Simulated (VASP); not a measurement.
# 1T-PbI2 monolayer and its bilayer, part 5 of 8

What are the lattice, gap and band positions of 1T-PbI2 monolayer, and what does a second sheet change?

VASP 6.6.1, plane waves and PAW; the level of theory is named at each step.

So far. Step 6 (The slab in a field, field 0.1): Energy at zero smearing: -106.76103 eV.

### Step 7. With spin-orbit coupling

This step: r2SCAN with rVV10, spin-orbit coupling; plane waves and PAW (Pb, I) (VASP 6.6.1).

For heavy elements spin-orbit coupling shifts the highest filled levels.

Input file INCAR:

```
SYSTEM = PbI2
PREC = Normal
ENCUT = 350
EDIFF = 1E-06
NELM = 120
ISMEAR = 0
SIGMA = 0.03
LREAL = .FALSE.
ALGO = Normal
METAGGA = R2SCAN
LUSE_VDW = .TRUE.
IVDW_NL = 2
BPARAM = 11.95
CPARAM = 0.0093
LASPH = .TRUE.
LNONCOLLINEAR = .TRUE.
MAGMOM = 0 0 0 0 0 0 0 0 0
NBANDS = 30
GGA_COMPAT = .FALSE.
LSORBIT = .TRUE.
LWAVE = .FALSE.
LCHARG = .FALSE.
KPAR = 4
IDIPOL = 3
LDIPOL = .TRUE.
DIPOL = 0.5 0.5 0.5
```

Input file POSCAR:

```
PbI2
1.0
    4.5559519000      0.0000000000      0.0000000000
   -2.2779759500      3.9455700838      0.0000000000
    0.0000000000      0.0000000000     22.0000000000
Pb I
1 2
Direct
    0.0000000000      0.0000000000      0.5000000000
    0.3333333333      0.6666666667      0.4143134341
    0.6666666667      0.3333333333      0.5856865659
```

Input file KPOINTS:

```
Automatic mesh
0
Gamma
9 9 1
0 0 0
```

Input file KPOINTS_OPT:

```
Line mode
14
Line-mode
Reciprocal
  0.00000000   0.00000000   0.00000000 GAMMA
  0.50000000   0.00000000   0.00000000 M

  0.50000000   0.00000000   0.00000000 M
  0.33333333   0.33333333   0.00000000 K

  0.33333333   0.33333333   0.00000000 K
  0.00000000   0.00000000   0.00000000 GAMMA
```

Potentials, in the order of the species: Pb and I (PBE family, release 64).

On the command line:

```bash
$ mpirun -np 4 vasp_ncl
```

The log of the run:

```text
[... set-up lines as in an earlier step ...]
 entering main loop
       N       E                     dE             d eps       ncg     rms          rms(c)
Total rVV10 correction in eV:      0.9175015    31.9079078
Total rVV10 correction in eV:      0.9175015    31.9079078
Total rVV10 correction in eV:      0.9175015    31.9079078
Total rVV10 correction in eV:      0.9175015    31.9079078
DAV:   1     0.137730872950E+02    0.13773E+02   -0.41725E+03   752   0.596E+02
DAV:   2    -0.919824603113E+02   -0.10576E+03   -0.10177E+03  1134   0.127E+02
DAV:   3    -0.109112899406E+03   -0.17130E+02   -0.17004E+02   878   0.564E+01
DAV:   4    -0.109747166636E+03   -0.63427E+00   -0.63353E+00   938   0.137E+01
DAV:   5    -0.109756830882E+03   -0.96642E-02   -0.96638E-02   994   0.214E+00    0.958E+00
Total rVV10 correction in eV:      0.9250071    31.9082911
Total rVV10 correction in eV:      0.9250071    31.9082911
Total rVV10 correction in eV:      0.9250071    31.9082911
Total rVV10 correction in eV:      0.9250071    31.9082911
DAV:   6    -0.107131922076E+03    0.26249E+01   -0.73377E-01   846   0.526E+00    0.708E+00
Total rVV10 correction in eV:      0.9315550    31.9083516
Total rVV10 correction in eV:      0.9315550    31.9083516
Total rVV10 correction in eV:      0.9315550    31.9083516
Total rVV10 correction in eV:      0.9315550    31.9083516
DAV:   7    -0.107161889982E+03   -0.29968E-01   -0.15547E-01   904   0.195E+00    0.429E+00
Total rVV10 correction in eV:      0.9387462    31.9082763
Total rVV10 correction in eV:      0.9387462    31.9082763
Total rVV10 correction in eV:      0.9387462    31.9082763
Total rVV10 correction in eV:      0.9387462    31.9082763
DAV:   8    -0.107184300499E+03   -0.22411E-01   -0.46369E-02   762   0.121E+00    0.122E+00
Total rVV10 correction in eV:      0.9354313    31.9081416
Total rVV10 correction in eV:      0.9354313    31.9081416
Total rVV10 correction in eV:      0.9354313    31.9081416
Total rVV10 correction in eV:      0.9354313    31.9081416
DAV:   9    -0.107174579788E+03    0.97207E-02   -0.19573E-02   816   0.872E-01    0.959E-01
Total rVV10 correction in eV:      0.9354619    31.9081147
Total rVV10 correction in eV:      0.9354619    31.9081147
Total rVV10 correction in eV:      0.9354619    31.9081147
Total rVV10 correction in eV:      0.9354619    31.9081147
DAV:  10    -0.107175143447E+03   -0.56366E-03   -0.42737E-03   816   0.291E-01    0.346E-01
Total rVV10 correction in eV:      0.9358707    31.9080735
Total rVV10 correction in eV:      0.9358707    31.9080735
Total rVV10 correction in eV:      0.9358707    31.9080735
Total rVV10 correction in eV:      0.9358707    31.9080735
DAV:  11    -0.107175212740E+03   -0.69293E-04   -0.23621E-04   828   0.104E-01    0.111E-01
Total rVV10 correction in eV:      0.9360589    31.9080457
Total rVV10 correction in eV:      0.9360589    31.9080457
[...]
Total rVV10 correction in eV:      0.9361999    31.9079505
DAV:  46    -0.107177051845E+03    0.35174E-04   -0.37701E-04   720   0.234E-01    0.209E-02
Total rVV10 correction in eV:      0.9361997    31.9079505
Total rVV10 correction in eV:      0.9361997    31.9079505
Total rVV10 correction in eV:      0.9361997    31.9079505
Total rVV10 correction in eV:      0.9361997    31.9079505
DAV:  47    -0.107176906078E+03    0.14577E-03   -0.33978E-04   720   0.217E-01    0.201E-02
Total rVV10 correction in eV:      0.9361991    31.9079495
Total rVV10 correction in eV:      0.9361991    31.9079495
Total rVV10 correction in eV:      0.9361991    31.9079495
Total rVV10 correction in eV:      0.9361991    31.9079495
DAV:  48    -0.107176730450E+03    0.17563E-03   -0.32549E-04   720   0.227E-01    0.196E-02
Total rVV10 correction in eV:      0.9361974    31.9079482
Total rVV10 correction in eV:      0.9361974    31.9079482
Total rVV10 correction in eV:      0.9361974    31.9079482
Total rVV10 correction in eV:      0.9361974    31.9079482
DAV:  49    -0.107176333669E+03    0.39678E-03   -0.13508E-03   720   0.450E-01    0.178E-02
Total rVV10 correction in eV:      0.9361950    31.9079481
Total rVV10 correction in eV:      0.9361950    31.9079481
Total rVV10 correction in eV:      0.9361950    31.9079481
Total rVV10 correction in eV:      0.9361950    31.9079481
DAV:  50    -0.107175726910E+03    0.60676E-03   -0.12178E-03   720   0.416E-01    0.148E-02
Total rVV10 correction in eV:      0.9361927    31.9079570
Total rVV10 correction in eV:      0.9361927    31.9079570
Total rVV10 correction in eV:      0.9361927    31.9079570
Total rVV10 correction in eV:      0.9361927    31.9079570
DAV:  51    -0.107175487836E+03    0.23907E-03   -0.12489E-03   720   0.401E-01    0.116E-02
Total rVV10 correction in eV:      0.9361905    31.9079719
Total rVV10 correction in eV:      0.9361905    31.9079719
Total rVV10 correction in eV:      0.9361905    31.9079719
Total rVV10 correction in eV:      0.9361905    31.9079719
DAV:  52    -0.107175354992E+03    0.13284E-03   -0.10204E-03   720   0.359E-01    0.906E-03
 hard stop encountered!  aborting job ...
 -----------------------------------------------------------------------------
|                                                                             |
|           W    W    AA    RRRRR   N    N  II  N    N   GGGG   !!!           |
|           W    W   A  A   R    R  NN   N  II  NN   N  G    G  !!!           |
|           W    W  A    A  R    R  N N  N  II  N N  N  G       !!!           |
|           W WW W  AAAAAA  RRRRR   N  N N  II  N  N N  G  GGG   !            |
|           WW  WW  A    A  R   R   N   NN  II  N   NN  G    G                |
|           W    W  A    A  R    R  N    N  II  N    N   GGGG   !!!           |
|                                                                             |
|     The electronic self-consistency was not achieved in the given           |
|     number of steps (NELM). The forces and other quantities evaluated       |
|     might not be reliable so examine the results carefully. If you find     |
|     spurious results, we suggest increasing NELM, if you were close to      |
|     convergence or switching to a different ALGO or adjusting the           |
|     density mixing parameters otherwise.                                    |
|                                                                             |
 -----------------------------------------------------------------------------

 soft stop encountered!  aborting job ...
```

It took 41 min on 4 MPI ranks of Intel Xeon Platinum 8259CL at 2.50GHz (Skylake/Cascade Lake), shared host.

The run was stopped at its time limit, and its numbers are not used.

### Step 8. A rigid stacking

This step: r2SCAN with rVV10; plane waves and PAW (Pb, I) (VASP 6.6.1).

System of this step: bilayer of 1T-PbI2 monolayer. The cell holds 6 atoms: 2 Pb and 4 I. Cell: a = 4.556 Å, b = 4.556 Å, c = 27.640 Å, α = 90.0°, β = 90.0°, γ = 120.0°. upper sheet same orientation, shifted by (0.00, 0.00). Vacuum lies along c.

Two rigid sheets are set at a typed distance in several high-symmetry stackings, to find where to start. The upper sheet is shifted or turned in the plane and never flipped over.

INCAR, as its differences from that of step 7:

```diff
@@ -3,3 +3,3 @@
 ENCUT = 350
-EDIFF = 1E-06
+EDIFF = 1E-05
 NELM = 120
@@ -15,7 +15,4 @@
 LASPH = .TRUE.
-LNONCOLLINEAR = .TRUE.
-MAGMOM = 0 0 0 0 0 0 0 0 0
-NBANDS = 30
-GGA_COMPAT = .FALSE.
-LSORBIT = .TRUE.
+NBANDS = 24
+LORBIT = 11
 LWAVE = .FALSE.
```

Input file POSCAR:

```
PbI2
1.0
    4.5559519000      0.0000000000      0.0000000000
   -2.2779759500      3.9455700838      0.0000000000
    0.0000000000      0.0000000000     27.6404177992
Pb I
2 4
Direct
    0.0000000000      0.0000000000      0.3757216900
    0.0000000000      0.0000000000      0.6242783100
    0.3333333300      0.6666666700      0.3075206800
    0.6666666700      0.3333333300      0.4439227000
    0.3333333300      0.6666666700      0.5560773000
    0.6666666700      0.3333333300      0.6924793200
```

KPOINTS is that of step 7.

On the command line:

```bash
$ mpirun -np 4 vasp_std
```

The log of the run:

```text
[banner, memory and clock lines left out]
running    4 mpi-ranks, on    1 nodes
 distrk:  each k-point on    1 cores,    4 groups
 distr:  one band on    1 cores,    1 groups

 POSCAR found type information on POSCAR PbI
 POSCAR found :  2 types and       6 ions
 [... a notice as in an earlier step ...]

 [... a notice as in an earlier step ...]

 LDA part: xc-table for (None), standard interpolation
 POSCAR, INCAR and KPOINTS ok, starting setup
 FFT: planning ... GRIDC
 FFT: planning ... GRID_SOFT
[... 17 lines left out ...]
DAV:   6    -0.213604061558E+03    0.53668E+01   -0.17984E+00   608   0.697E+00    0.905E+00
Total rVV10 correction in eV:      1.7153135    63.8163309
Total rVV10 correction in eV:      1.7153135    63.8163309
Total rVV10 correction in eV:      1.7153135    63.8163309
Total rVV10 correction in eV:      1.7153135    63.8163309
DAV:   7    -0.213754018749E+03   -0.14996E+00   -0.98060E-01   664   0.445E+00    0.171E+00
Total rVV10 correction in eV:      1.7067118    63.8160810
Total rVV10 correction in eV:      1.7067118    63.8160810
Total rVV10 correction in eV:      1.7067118    63.8160810
Total rVV10 correction in eV:      1.7067118    63.8160810
DAV:   8    -0.213693536884E+03    0.60482E-01   -0.14636E-01   584   0.206E+00    0.235E+00
Total rVV10 correction in eV:      1.7033687    63.8161124
Total rVV10 correction in eV:      1.7033687    63.8161124
Total rVV10 correction in eV:      1.7033687    63.8161124
Total rVV10 correction in eV:      1.7033687    63.8161124
DAV:   9    -0.213693707726E+03   -0.17084E-03   -0.17764E-02   576   0.664E-01    0.381E+00
Total rVV10 correction in eV:      1.7062312    63.8160498
Total rVV10 correction in eV:      1.7062312    63.8160498
Total rVV10 correction in eV:      1.7062312    63.8160498
Total rVV10 correction in eV:      1.7062312    63.8160498
DAV:  10    -0.213691894086E+03    0.18136E-02   -0.22782E-02   608   0.794E-01    0.127E+00
Total rVV10 correction in eV:      1.7052061    63.8160264
Total rVV10 correction in eV:      1.7052061    63.8160264
Total rVV10 correction in eV:      1.7052061    63.8160264
Total rVV10 correction in eV:      1.7052061    63.8160264
DAV:  11    -0.213691927910E+03   -0.33824E-04   -0.33962E-03   576   0.305E-01    0.531E-01
Total rVV10 correction in eV:      1.7053428    63.8160178
Total rVV10 correction in eV:      1.7053428    63.8160178
Total rVV10 correction in eV:      1.7053428    63.8160178
Total rVV10 correction in eV:      1.7053428    63.8160178
DAV:  12    -0.213691935466E+03   -0.75555E-05   -0.81525E-05   752   0.503E-02
Total rVV10 correction in eV:      1.7066534    63.8158135
Total rVV10 correction in eV:      1.7066534    63.8158135
Total rVV10 correction in eV:      1.7066534    63.8158135
Total rVV10 correction in eV:      1.7066534    63.8158135
Total rVV10 correction in eV:      1.7055634    63.8159395
Total rVV10 correction in eV:      1.7055634    63.8159395
Total rVV10 correction in eV:      1.7055634    63.8159395
Total rVV10 correction in eV:      1.7055634    63.8159395
   1 F= -.21369194E+03 E0= -.21369194E+03  d E =-.137794E-13
```

Run time: 2.3 min. Hardware: 4 MPI ranks; peak memory 2.3 GiB.

From OUTCAR (step 8):

```text
   k-points           NKPTS =     12   k-points in BZ     NKDIM =     12   number of bands    NBANDS=     24

   ENCUT  =  350.0 eV  25.72 Ry    5.07 a.u.   6.95  6.95 42.16*2*pi/ulx,y,z

   NELECT =      36.0000    total number of electrons

 dipolmoment           0.000000      0.000000     -0.000000 electrons x Angstroem

 E-fermi :  -2.2146

 k-point     1 :       0.0000    0.0000    0.0000
  band No.  band energies     occupation
    ...
     14      -3.1421      2.00000
     15      -3.0427      2.00000
     16      -3.0426      2.00000
     17      -3.0414      2.00000
     18      -2.3601      2.00000
     19       0.4157      0.00000
     20       0.5533      0.00000
     21       1.2731      0.00000
     22       1.2731      0.00000
     23       1.3905      0.00000
    ...

  Total        0.3354738      0.3354738      0.4942738     -0.0000000      0.0000000      0.0000000
  in kB        1.0817718      1.0817718      1.5938400     -0.0000000      0.0000000      0.0000000
  external PRESSURE =       1.2524612 kB  Pullay stress =       0.0000000 kB

 POSITION                                       TOTAL-FORCE (eV/Angst)
 -----------------------------------------------------------------------------------
      0.00000      0.00000     10.38510         0.000000      0.000000     -0.010095
      0.00000      0.00000     17.25531         0.000000     -0.000000      0.010095
     -0.00000      2.63038      8.50000        -0.000000      0.000000     -0.012926
      2.27798      1.31519     12.27021         0.000000      0.000000     -0.084832
     -0.00000      2.63038     15.37021        -0.000000      0.000000      0.084832
      2.27798      1.31519     19.14042         0.000000     -0.000000      0.012926
 -----------------------------------------------------------------------------------
    total drift:                                0.000000      0.000000     -0.000000

  FREE ENERGIE OF THE ION-ELECTRON SYSTEM (eV)
  ---------------------------------------------------
  free  energy   TOTEN  =      -213.6919354659 eV

  energy  without entropy=     -213.6919354659  energy(sigma->0) =     -213.69193547

 vacuum level on the upper side and lower side of the slab         3.573         3.573

[... 1 part as in an earlier step ...]

[... 14 further parts left out ...]
```

This step gave:

| Property | Result |
| --- | --- |
| electronic cycles | 12 |
| electrons | 36 |
| free energy (TOTEN) | -213.6919 eV |
| Fermi energy | -2.215 eV |
| dipole moment | 0, 0, 0 e·Å |
| gap on the k-mesh | 2.776 eV |
| least direct gap on the k-mesh | 2.776 eV |

Force by atom:

```csv
atom,x (eV/Å),y (eV/Å),z (eV/Å),size
Pb1,0.0000,0.0000,-0.0101,0.0101
Pb2,0.0000,0.0000,0.0101,0.0101
I3,0.0000,0.0000,-0.0129,0.0129
I4,0.0000,0.0000,-0.0848,0.0848
I5,0.0000,0.0000,0.0848,0.0848
I6,0.0000,0.0000,0.0129,0.0129
```

Energy at zero smearing: -213.69194 eV.

### Step 9. A rigid stacking

INCAR is that of step 8.

Input file POSCAR:

```
PbI2
1.0
    4.5559519000      0.0000000000      0.0000000000
   -2.2779759500      3.9455700838      0.0000000000
    0.0000000000      0.0000000000     27.6404177992
Pb I
2 4
Direct
    0.0000000000      0.0000000000      0.3757216900
    0.3333333300      0.6666666700      0.6242783100
    0.3333333300      0.6666666700      0.3075206800
    0.6666666700      0.3333333300      0.4439227000
    0.6666666700      0.3333333300      0.5560773000
    0.0000000000      1.0000000000      0.6924793200
```

KPOINTS is that of step 8.

On the command line:

```bash
$ mpirun -np 4 vasp_std
```

The log of the run:

```text
[... set-up lines as in an earlier step ...]
 entering main loop
       N       E                     dE             d eps       ncg     rms          rms(c)
Total rVV10 correction in eV:      1.6701059    63.8158236
Total rVV10 correction in eV:      1.6701059    63.8158236
Total rVV10 correction in eV:      1.6701059    63.8158236
Total rVV10 correction in eV:      1.6701059    63.8158236
DAV:   1     0.299042837449E+02    0.29904E+02   -0.94042E+03   576   0.802E+02
DAV:   2    -0.187686014326E+03   -0.21759E+03   -0.21259E+03   896   0.157E+02
DAV:   3    -0.217378185917E+03   -0.29692E+02   -0.29549E+02   712   0.671E+01
DAV:   4    -0.218353075886E+03   -0.97489E+00   -0.97253E+00   760   0.149E+01
DAV:   5    -0.218368566798E+03   -0.15491E-01   -0.15489E-01   760   0.228E+00    0.120E+01
Total rVV10 correction in eV:      1.6869276    63.8159324
Total rVV10 correction in eV:      1.6869276    63.8159324
Total rVV10 correction in eV:      1.6869276    63.8159324
Total rVV10 correction in eV:      1.6869276    63.8159324
[...]
Total rVV10 correction in eV:      1.7135548    63.8158020
DAV:  18    -0.213050567304E+03   -0.45051E-04   -0.30259E-06   480   0.113E-02    0.215E-02
Total rVV10 correction in eV:      1.7135777    63.8158020
Total rVV10 correction in eV:      1.7135777    63.8158020
Total rVV10 correction in eV:      1.7135777    63.8158020
Total rVV10 correction in eV:      1.7135777    63.8158020
DAV:  19    -0.213050584762E+03   -0.17458E-04   -0.12586E-06   304   0.723E-03    0.287E-03
Total rVV10 correction in eV:      1.7135777    63.8158020
Total rVV10 correction in eV:      1.7135777    63.8158020
Total rVV10 correction in eV:      1.7135777    63.8158020
Total rVV10 correction in eV:      1.7135777    63.8158020
DAV:  20    -0.213050589630E+03   -0.48674E-05   -0.36963E-07   288   0.401E-03
Total rVV10 correction in eV:      1.7135663    63.8158112
Total rVV10 correction in eV:      1.7135663    63.8158112
Total rVV10 correction in eV:      1.7135663    63.8158112
Total rVV10 correction in eV:      1.7135663    63.8158112
Total rVV10 correction in eV:      1.7135805    63.8158031
Total rVV10 correction in eV:      1.7135805    63.8158031
Total rVV10 correction in eV:      1.7135805    63.8158031
Total rVV10 correction in eV:      1.7135805    63.8158031
   1 F= -.21305059E+03 E0= -.21305059E+03  d E =-.863454E-19
```

Elapsed: 4 min, on 4 MPI ranks; peak memory 2.3 GiB.

Parts of OUTCAR (step 9):

```text
  Total       -0.3618730     -0.3618730      6.4399742      0.0000000      0.0000000     -0.0000000
  in kB       -1.1668989     -1.1668989     20.7664000      0.0000000      0.0000000     -0.0000000
  external PRESSURE =       6.1442007 kB  Pullay stress =       0.0000000 kB

 POSITION                                       TOTAL-FORCE (eV/Angst)
 -----------------------------------------------------------------------------------
      0.00000      0.00000     10.38510        -0.000000     -0.000000     -0.184715
     -0.00000      2.63038     17.25531         0.000000      0.000000      0.184715
     -0.00000      2.63038      8.50000         0.000000     -0.000000      0.007933
      2.27798      1.31519     12.27021        -0.000000      0.000000     -1.709829
      2.27798      1.31519     15.37021         0.000000     -0.000000      1.709829
      0.00000      0.00000     19.14042        -0.000000      0.000000     -0.007933
 -----------------------------------------------------------------------------------
    total drift:                               -0.000011      0.000006     -0.000003

  FREE ENERGIE OF THE ION-ELECTRON SYSTEM (eV)
  ---------------------------------------------------
  free  energy   TOTEN  =      -213.0505896298 eV

  energy  without entropy=     -213.0505896298  energy(sigma->0) =     -213.05058963

[... 2 parts as in an earlier step ...]

[... 1 further part left out ...]
[key lines of the parts left out:]
E-fermi :  -1.4686
```

Energy at zero smearing: -213.05059 eV.

### Rerun: the electronic cycle stopped too early

The electronic cycle of the single point in step 8 ended like this:

```text
DAV:  10    -0.213691894086E+03    0.18136E-02   -0.22782E-02   608   0.794E-01    0.127E+00
DAV:  11    -0.213691927910E+03   -0.33824E-04   -0.33962E-03   576   0.305E-01    0.531E-01
DAV:  12    -0.213691935466E+03   -0.75555E-05   -0.81525E-05   752   0.503E-02
```

It met EDIFF = 1e-05 eV while the density's residual, rms(c) in the last column, was still 0.053. EDIFF only tests the change in energy from one step to the next, and that can pause while the density is still moving.

The rerun has a tighter EDIFF. Changes to INCAR:

```diff
-EDIFF = 1E-05
+EDIFF = 1E-09
-NELM = 120
+NELM = 300
```

Started by `mpirun -np 4 vasp_std`, it ends with:

```text
DAV:  33    -0.213692207127E+03   -0.81764E-09   -0.19097E-11   432   0.899E-05
Total rVV10 correction in eV:      1.7060268    63.8158133
Total rVV10 correction in eV:      1.7060268    63.8158133
Total rVV10 correction in eV:      1.7060268    63.8158133
Total rVV10 correction in eV:      1.7060268    63.8158133
Total rVV10 correction in eV:      1.7060268    63.8158133
Total rVV10 correction in eV:      1.7060268    63.8158133
Total rVV10 correction in eV:      1.7060268    63.8158133
Total rVV10 correction in eV:      1.7060268    63.8158133
   1 F= -.21369221E+03 E0= -.21369221E+03  d E =-.359180E-13
```

The runs of the test:

| run | EDIFF (eV) | last rms(c) | energy (eV) | gap (eV) | largest force (eV/Å) | wall time |
| --- | --- | --- | --- | --- | --- | --- |
| first run | 1e-05 | 5.3e-02 | -213.6919 | 2.776 | 0.085 | 2.3 min |
| the same again | 1e-05 | 5.3e-02 | -213.6919 | 2.776 | 0.085 | 1.9 min |
| test | 1e-08 | 1.3e-06 | -213.6922 | 2.770 | 0.106 | 5.4 min |
| rerun | 1e-09 | 1.1e-06 | -213.6922 | 2.770 | 0.106 | 5.1 min |

The last step of the series changes these results by at most 0.0001 eV and 0.001 eV/Å, which is about how well the rerun is converged in this setting. The first run was on 4 MPI ranks of Intel Xeon Platinum 8259CL at 2.50GHz (Skylake/Cascade Lake), shared host. The new runs used another build of VASP 6.6.1, on 4 MPI ranks of AMD EPYC (Zen 4) in a virtual machine, shared host.

The largest force goes from 0.085 to 0.106 eV/Å (+24.6 %). Single force components change by up to 0.025 eV/Å. The new values replace the first ones. The other numbers above are still those of the first settings.

(Continued in part 6 of 8.)

[Lines on the potential files, build, host, timing and source positions are cut from VASP's logs without a mark.]

[Logs are printed without paths, hosts, clocks, repeated set-up lines and the standing remarks that a program may print on its own settings, such as how far it seeks lower states.]

[Hosts, paths, dates, database ids (printed as entryN), source tags and the programs' standing remarks are cut or masked in the printed files.]

[Runs that stopped without an error message from VASP are left out.]

[In band tables of VASP the shares of atoms and orbitals are scaled to a sum of 1 inside the atoms' spheres.]
